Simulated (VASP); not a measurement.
MgO:

```
CELL_PARAMETERS angstrom
2.07959 2.07959 0.00000
-2.07959 2.07959 0.00000
0.00000 2.07959 2.07959
ATOMIC_POSITIONS crystal
Mg 0.00000 0.00000 0.00000
O 0.50000 0.50000 0.00000
```

Base run:

- Program: VASP 6.6.1
- Functional: LDA
- Potentials or basis: VASP PAW LDA potentials, release 64 (Mg, O)
- Cutoff: 520 eV
- k mesh: 14 × 14 × 14
- Occupations: fermi-dirac, width 0.05 eV
- Spin: no spin polarisation

Its results: band gap on the k mesh 5.04 eV, direct; pressure -1.7 GPa.

**Question.** The run is repeated on the same cell with these changes: potentials or basis from VASP PAW LDA potentials, release 64 (Mg, O) to VASP PAW LDA potentials, release 64 (Mg_sv, O); cutoff from 520 eV to 600 eV; further incar settings from ALGO = Normal; EDIFF = 1e-07; NBANDS = 11 to ALGO = Normal; EDIFF = 1e-06; NBANDS = 15; valence electrons from 8 to 16. What comes out?

**Answer.** Band gap on the k mesh 5.06 eV, direct; pressure 0.4 GPa.

Caveats: the cutoff is under 1.25 times the usual one of these potentials, so pressure, stress and relaxed cells hold a basis-set (Pulay) error (some runs).

A k mesh can miss the band edges.

Follow-up:

There is a fault in the input of one of the VASP runs behind these results (MgO, LDA, 14×14×14 mesh, Mg_sv). ENCUT = 600 eV leaves little margin over the default cutoff (ENMAX) of the Mg_sv potential. An incomplete basis shows most in the stress, where it acts as a false pressure (Pulay stress), and so also in a relaxed cell. The usual choice for stresses is about 1.3 times the largest ENMAX.

So the calculation was run again with this line in the INCAR, and nothing else changed:

```
ENCUT = 650
```

|  | first run | second run |
| --- | --- | --- |
| pressure (GPa) | 0.39 | 0.00 |
| gap on the k mesh (eV) | 5.06 | 5.06 |

With the change the pressure falls by 0.39 GPa. As far as this setting goes, the second run's values are the better ones. The other settings and the input cell are as before, and weren't tested.

Both runs used VASP 6.6.1, the later one in a build with local bug fixes that don't change this comparison. The second took 16 s on one core of an Intel Xeon Platinum 8375C, on a shared host.

Launch command of the runs: `mpirun -np 1 vasp_std > vasp.out`
